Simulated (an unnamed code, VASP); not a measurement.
**SnSeS in two plane-wave programs**

Aim: how closely do two programs agree when they are given the same cell, functional and k mesh? The cell is taken from a series of runs on this material, whose earlier steps may have relaxed, scaled, displaced or heated it; both programs get it as it stands.

Method: plane waves, with VASP 6.6.1 beside it; PBEsol, in the unnamed code.

## 1. The structure

The cell holds 3 atoms: 1 Sn, 1 S and 1 Se. Cell: a = 3.725 Å, b = 3.865 Å, c = 30.000 Å, α = 90.0°, β = 90.0°, γ = 118.8°. Vacuum lies along c.

## 2. The unnamed code: zone-centre phonons, PBEsol, pair 1

The unnamed code runs on its PAW soft_1 files.

Second derivatives magnify differences that forces hide, and they need a tight electronic threshold.

input.yaml

```yaml
crystal:
  lattice:
    - [3.7245322168, 0.0, 0.0]
    - [-1.8622661084, 3.3868164929, 0.0]
    - [0.0, 0.0, 30.0]
  atoms:
    - { symbol: Sn, position: [-0.0011140826, -0.0022281653, 0.3339069215] }
    - { symbol: S, position: [0.334291647, 0.6685832941, 0.3813004572] }
    - { symbol: Se, position: [0.6668224357, 0.3336448713, 0.2814592882] }
  periodic: [true, true, false]
kpoints:
  mp_grid: { grid: [9, 9, 1] }
hamiltonian:
  xc: pbesol
  pseudopotentials: { kind: paw, paw: { folder: soft_1 }, xc_functional: pbe }
scf:
  occupations: { method: fixed }
output:
  eigenvalues: true
phonons:
  method: dfpt
```

Started as:

```sh
$ dft run input.yaml --threads 8 --pin off --max-ram 16384MiB --backend cpu --events-out ev --progress --plain --runs-dir out
```

Numbers of over 12 decimals in the logs are rounded to 6 here.

The program printed:

```text
zone centre: on kpoints.mp_grid the ground state, and the responses unless they are solved on pairs of k-points, stand on 25 of the mesh's 81 k-points, reduced under 2 symmetry operations, with k and −k counted as one. Each operation leaves every solved displacement unchanged or reverses it
Engine: dft, aarch64-unknown-linux-gnu
Pseudopotentials: kind: paw
Pseudopotential: Sn, paw, valence charge 14, recommended cutoff 420 eV (normal), soft_1/Sn.paw
Pseudopotential: S, paw, valence charge 6, recommended cutoff 420 eV (normal), soft_1/S.paw
Pseudopotential: Se, paw, valence charge 16, recommended cutoff 420 eV (normal), soft_1/Se.paw
Functional definition: PBEsol
  exchange = pbesol_x
  correlation = pbesol_c
Crystal: 3 atoms, lattice volume = 378.429 Å³
Basis set: ecut = 420 eV, 7449 PW (Γ), exchange–correlation on 54×54×432 points (8 copies of the dense FFT grid, shifted against one another)
Bands: 22, of which v1, the nominal top of the filled ones, is band 18 counted from 1 (17 counted from 0)
Symmetry: 2 space group operations
k-points: 25 of 81 (time reversal used)
Non-local potential: Sn, projectors of the file, l = 0: 2, l = 1: 2, l = 2: 2, l = 3: 1
Non-local potential: S, projectors of the file, l = 0: 2, l = 1: 2, l = 2: 1
Non-local potential: Se, projectors of the file, l = 0: 2, l = 1: 2, l = 2: 3, l = 3: 1
PAW form: soft (Blöchl's): semilocal exchange-correlation on the pseudo side does not see the compensation charge
PAW frozen core: Sn, regenerated for the run's functional, and the local potential with it (the file was generated under x = pbe(κ = 0.804, μ = 0.219515), c = pbe(β = 0.066725))
PAW frozen core: S, regenerated for the run's functional, and the local potential with it (the file was generated under x = pbe(κ = 0.804, μ = 0.219515), c = pbe(β = 0.066725))
PAW frozen core: Se, regenerated for the run's functional, and the local potential with it (the file was generated under x = pbe(κ = 0.804, μ = 0.219515), c = pbe(β = 0.066725))
PAW one-centre angular grid: Sn, 590 points (default); XC on 64 Gauss nodes
PAW one-centre angular grid: S, 110 points (default); XC on 64 Gauss nodes
PAW one-centre angular grid: Se, 590 points (default); XC on 64 Gauss nodes
Initial density: superposition of atomic densities (neutral atoms: chi_scale 0, normalization atom)
Initial wavefunctions: pseudopotential atomic-orbital guess
Functional: x = pbesol(κ = 0.804, μ = 0.123457), c = pbesol(β = 0.046)
SCF iter   1: F=—  HF=-12260.372352 eV  |F-HF|=—  |Δ(HF+E_count)|=         —  Δρ=1.49e-2  dr2=1.34e0  ethr=3.10e-3  ⟨swp⟩=7.4  Hψ=2884  notcnv=0  defer=46
preconditioner: auto → none  [insulator: Δε(μ)=1.182 eV  Ē_g=15.257 eV  n_scr=16 (ndim 8)  ℏωp=9.7 eV  f_vac=0.771  ε∞_Penn≈1.4]
SCF iter   2: F=—  HF=-12260.082749 eV  |F-HF|=—  |Δ(HF+E_count)|=   2.90e-1  Δρ=8.16e-3  dr2=8.04e-1  ethr=3.10e-3  ⟨swp⟩=5.0  Hψ=1494  notcnv=0  defer=43
SCF iter   3: F=—  HF=-12260.167789 eV  |F-HF|=—  |Δ(HF+E_count)|=   8.50e-2  Δρ=7.21e-3  dr2=1.83e0  ethr=2.23e-3  ⟨swp⟩=5.3  Hψ=1030  notcnv=0  defer=49  recentre
SCF iter   4: F=—  HF=-12259.982658 eV  |F-HF|=—  |Δ(HF+E_count)|=   1.85e-1  Δρ=4.20e-3  dr2=1.72e-1  ethr=2.23e-3  ⟨swp⟩=4.8  Hψ=1051  notcnv=0  defer=49
SCF iter   5: F=—  HF=-12259.965189 eV  |F-HF|=—  |Δ(HF+E_count)|=   1.75e-2  Δρ=1.63e-3  dr2=1.06e-2  ethr=4.78e-4  ⟨swp⟩=3.0  Hψ=767  notcnv=0  defer=50
SCF iter   6: F=—  HF=-12259.965078 eV  |F-HF|=—  |Δ(HF+E_count)|=   1.11e-4  Δρ=2.61e-4  dr2=4.44e-4  ethr=2.94e-5  ⟨swp⟩=4.9  Hψ=1156  notcnv=0  defer=50
SCF iter   7: F=—  HF=-12259.965007 eV  |F-HF|=—  |Δ(HF+E_count)|=   7.05e-5  Δρ=8.31e-5  dr2=4.16e-5  ethr=1.23e-6  ⟨swp⟩=3.3  Hψ=1184  notcnv=0  defer=50
SCF iter   8: F=—  HF=-12259.965008 eV  |F-HF|=—  |Δ(HF+E_count)|=   7.05e-7  Δρ=3.18e-5  dr2=6.14e-6  ethr=1.16e-7  ⟨swp⟩=2.9  Hψ=839  notcnv=0  defer=50
SCF iter   9: F=—  HF=-12259.965011 eV  |F-HF|=—  |Δ(HF+E_count)|=   2.77e-6  Δρ=8.49e-6  dr2=1.55e-7  ethr=1.70e-8  ⟨swp⟩=2.8  Hψ=1003  notcnv=0  defer=50
SCF iter  10: F=—  HF=-12259.965053 eV  |F-HF|=—  |Δ(HF+E_count)|=   4.24e-5  Δρ=2.68e-6  dr2=2.46e-8  ethr=4.30e-10  ⟨swp⟩=3.7  Hψ=1357  notcnv=0  defer=50
SCF iter  11: F=—  HF=-12259.965053 eV  |F-HF|=—  |Δ(HF+E_count)|=   1.61e-9  Δρ=3.90e-7  dr2=6.23e-10  ethr=6.83e-11  ⟨swp⟩=3.4  Hψ=1205  notcnv=0  defer=50
SCF iter  12: F=—  HF=-12259.965053 eV  |F-HF|=—  |Δ(HF+E_count)|=  8.00e-11  Δρ=1.65e-7  dr2=5.81e-10  ethr=1.00e-12  ⟨swp⟩=25.5  Hψ=6071  notcnv=0
SCF iter  13: F=-12259.965053 eV  HF=-12259.965053 eV  |F-HF|=1.09e-10  |Δ(HF+E_count)|=  5.46e-11  Δρ=6.03e-8  dr2=2.70e-11  ethr=1.00e-12  ⟨swp⟩=8.2  Hψ=3251  notcnv=0
SCF 1 converged in 13 iterations: F = -12259.965053 eV  dr2 = 2.70e-11
  greatest PAW one-centre occupation: 1.000 electrons in one spin orbital (limit 2), on the Se atom at site 2 (counted from 0), in its partial waves of l = 2
DFPT response loops at Γ: preconditioner auto → none (the input reference at scf.mixing.eps_inf says where Resta's filter doesn't serve); β = 0.50; Broyden in place of MSR1
SCF converged after 13 iterations
Free energy (F): -12259.965053 eV
Harris-Foulkes:  -12259.965053 eV  (|F-HF|=1.09e-10)
Internal energy: -12259.965053 eV  (E = F + TS)
E sigma→0 (E₀):  -12259.965053 eV
Fermi energy:    -6.291373 eV
--- Per-component energies (eV) ---
  E_band       = -982.377211
  E_kinetic    = 383.286506
  E_local      = -60702.018125  (includes V_loc(G=0)·N_el)
  E_nonlocal   = -171.096521
  E_hartree    = 30142.179601
  E_xc         = -295.551826
  E_vxc        = -251.158742  (∫ρ·V_xc dr)
  E_paw        = -6976.701736  (= ΣΔE_a)
  E_vpaw       = -525.749673  (= ΣTr[D̂ρ^β])
  E_aug_tail   = -0.000088  (compensation charges beyond the density's cutoff)
  E_ewald      = 25358.581895
  E_core_change = 1.355241  (= ΣΔE_core)
  E_smearing   = -0.000000  (= −TS)
  E_closure    = -0.000000  (closes the sum)
  Σ components = -12259.965053   (vs F -12259.965053, Δ=0.00e0)
--- Band table (eV; the first three rows and the last of 25) ---
  k-point 0: bands = [... 14 lower, -7.2244, -7.1522, -6.5813, -6.3012, -4.7813, -3.3744, -1.8269, -1.4135]
  k-point 1: bands = [... 14 lower, -7.4538, -7.2593, -7.0551, -6.2914, -4.2839, -2.5716, -2.0130, -1.1538]
  k-point 2: bands = [... 14 lower, -8.0817, -7.9078, -7.0270, -6.3445, -4.1931, -2.0881, -1.0622, -0.5975]
  k-point 24: bands = [... 14 lower, -9.5767, -8.3359, -7.4557, -6.7663, -4.3547, -1.4557, -0.6230, -0.4278]
--- Phonons (Γ-DFPT): 9 representative perturbations + reference, on 25 of 81 k-points (Σ response iterations 37) ---
  k mesh reduced under 2 symmetry operations, with k and −k counted as one. Each operation leaves every solved displacement unchanged or reverses it
  ASR residual: 1.103e-4 → 0.000e0 eV/Å²; symmetrization residual: 1.767e-5 eV/Å²
  ASR residual per site (eV/Å²): 3.99e-5 1.10e-4 1.83e-5
  Γ frequencies (cm⁻¹): 0.00 0.00 0.00 127.54 133.60 163.58 192.11 211.32 309.44
  non-analytic LO–TO correction: not included (Born effective charges unavailable; polar crystals: no LO–TO splitting at Γ)
```

Run time: 30 s. Hardware: 8 threads of Arm Neoverse V2, shared host; peak memory 1.4 GiB.

(Continued in part 2 of 3.)

[Lines on the potential files, build, host, timing and source positions are cut from VASP's logs without a mark.]

[Logs are printed without paths, hosts, clocks, repeated set-up lines and the standing remarks that a program may print on its own settings, such as how far it seeks lower states.]

[Hosts, paths, dates, database ids (printed as entryN), source tags and the programs' standing remarks are cut or masked in the printed files.]

[VASP runs that did not converge can be left out without a line of their own.]
